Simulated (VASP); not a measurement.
Input of a VASP 6.6.1 run:

The input POSCAR:

```
SnC3
1.0
    2.9788882431      0.0000000000      0.0000000000
    0.0000000000      2.9788882431      0.0000000000
    0.0000000000      0.0000000000      4.6435166754
C Sn
3 1
Direct
    0.5000000000      0.0000000000      0.8203632750
    0.5000000000      0.5000000000      0.0000000000
    0.0000000000      0.5000000000      0.1796367250
    0.0000000000      0.0000000000      0.5000000000
```

Contents of INCAR.step1:

```
SYSTEM = SnC3
  PREC = Accurate
  ENCUT = 500
  EDIFF = 1E-8
  ISMEAR = 0
  SIGMA = 0.01
  LREAL = .False.
  LASPH = .True.
  NELM = 80
  ALGO = Normal
  LWAVE = .True.
  LCHARG = .False.
  METAGGA = R2SCAN
  LMIXTAU = .True.
```

Contents of INCAR.step2:

```
SYSTEM = SnC3
  PREC = Accurate
  ENCUT = 500
  EDIFF = 1E-8
  ISMEAR = 0
  SIGMA = 0.01
  LREAL = .False.
  LASPH = .True.
  NELM = 1
  ALGO = Exact
  LWAVE = .True.
  LCHARG = .False.
  METAGGA = R2SCAN
  LMIXTAU = .True.
  NBANDS = 43
  LOPTICS = .True.
  ISTART = 1
```

INCAR.step3

```
SYSTEM = SnC3
  PREC = Accurate
  ENCUT = 500
  EDIFF = 1E-8
  ISMEAR = 0
  SIGMA = 0.01
  LREAL = .False.
  LASPH = .True.
  ALGO = EVGW0
  LWAVE = .False.
  LCHARG = .False.
  METAGGA = R2SCAN
  LMIXTAU = .True.
  NELMGW = 1
  NBANDS = 43
  ENCUTGW = 60.0
  NOMEGA = 48
  PRECFOCK = Fast
  ISTART = 1
  NBANDSGW = 21
```

KPOINTS

```
Automatic mesh
0
Gamma
  4 4 4
  0 0 0
```

Potentials or basis: VASP PAW PBE potentials, release 64 (C_GW, Sn_d_GW).

Launch:

```console
$ cat potpaw_PBE.64/C_GW/POTCAR potpaw_PBE.64/Sn_d_GW/POTCAR > POTCAR
$ cp INCAR.step1 INCAR
$ mpirun -np 1 vasp_std > vasp.out
$ cp INCAR.step2 INCAR
$ mpirun -np 1 vasp_std > vasp.out
$ cp INCAR.step3 INCAR
$ mpirun -np 1 vasp_std > vasp.out
```

**Question.** What does it give for the quasiparticle gap?

**Answer.** 0.65 eV.

**Question.** What does it give for the least direct quasiparticle gap?

**Answer.** 1.16 eV.

**Question.** Estimate the band gap of the starting levels on the mesh.

**Answer.** 0.39 eV.

**Question.** Predict the least direct gap of the starting levels on the mesh.

**Answer.** 0.75 eV.

Caveat: the k points lie up to 0.53 Å⁻¹ apart; screening cutoff and mesh are small and nothing is extrapolated, so the quasiparticle values aren't converged; spin-orbit coupling is left out, which moves the levels of the heavy elements.

Timing: the VASP run behind this (4 atoms in its input) took 5.6 min of wall time on one MPI rank of Intel Xeon Platinum 8375C (Ice Lake). The host was shared with other jobs, which can slow a run.

A closer look at the VASP input:

The output of the VASP run above holds a warning:

```
Automatic setting of frequency mesh for GW failed. Frequency mesh
properly not suitable for determining QP energies. Consider
increasing number of kpoints.
```

The frequency grid, with NOMEGA = 48 and OMEGAMAX left to VASP, is too coarse for a Kohn–Sham gap of 0.39 eV. The warning speaks of k-points, but it appears when OMEGAMAX/NOMEGA is more than about half the Kohn–Sham gap, and a denser frequency grid ends it on the same k mesh.

The run was repeated with these lines in the INCAR, all else as before:

```
NOMEGA = 176
OMEGAMAX = 30
```

The warning no longer appears. A third run, with NOMEGA = 272, tests whether that is enough.

|  | first run | second run | third run |
| --- | --- | --- | --- |
| quasiparticle gap (eV) | 0.65 | 0.61 | 0.60 |
| least direct quasiparticle gap (eV) | 1.16 | 1.11 | 1.10 |

Here the coarse grid did little harm: the three values of the gap lie within 0.05 eV, and those of the direct gap within 0.06 eV. That could only be known by checking. The k mesh, the bands and the response cutoff are unchanged, so this says nothing about their convergence.

All runs used VASP 6.6.1, the later ones in a build with local bug fixes that don't change this comparison. The second took 235 s on one core of an Intel Xeon 6975P-C, on a shared host.
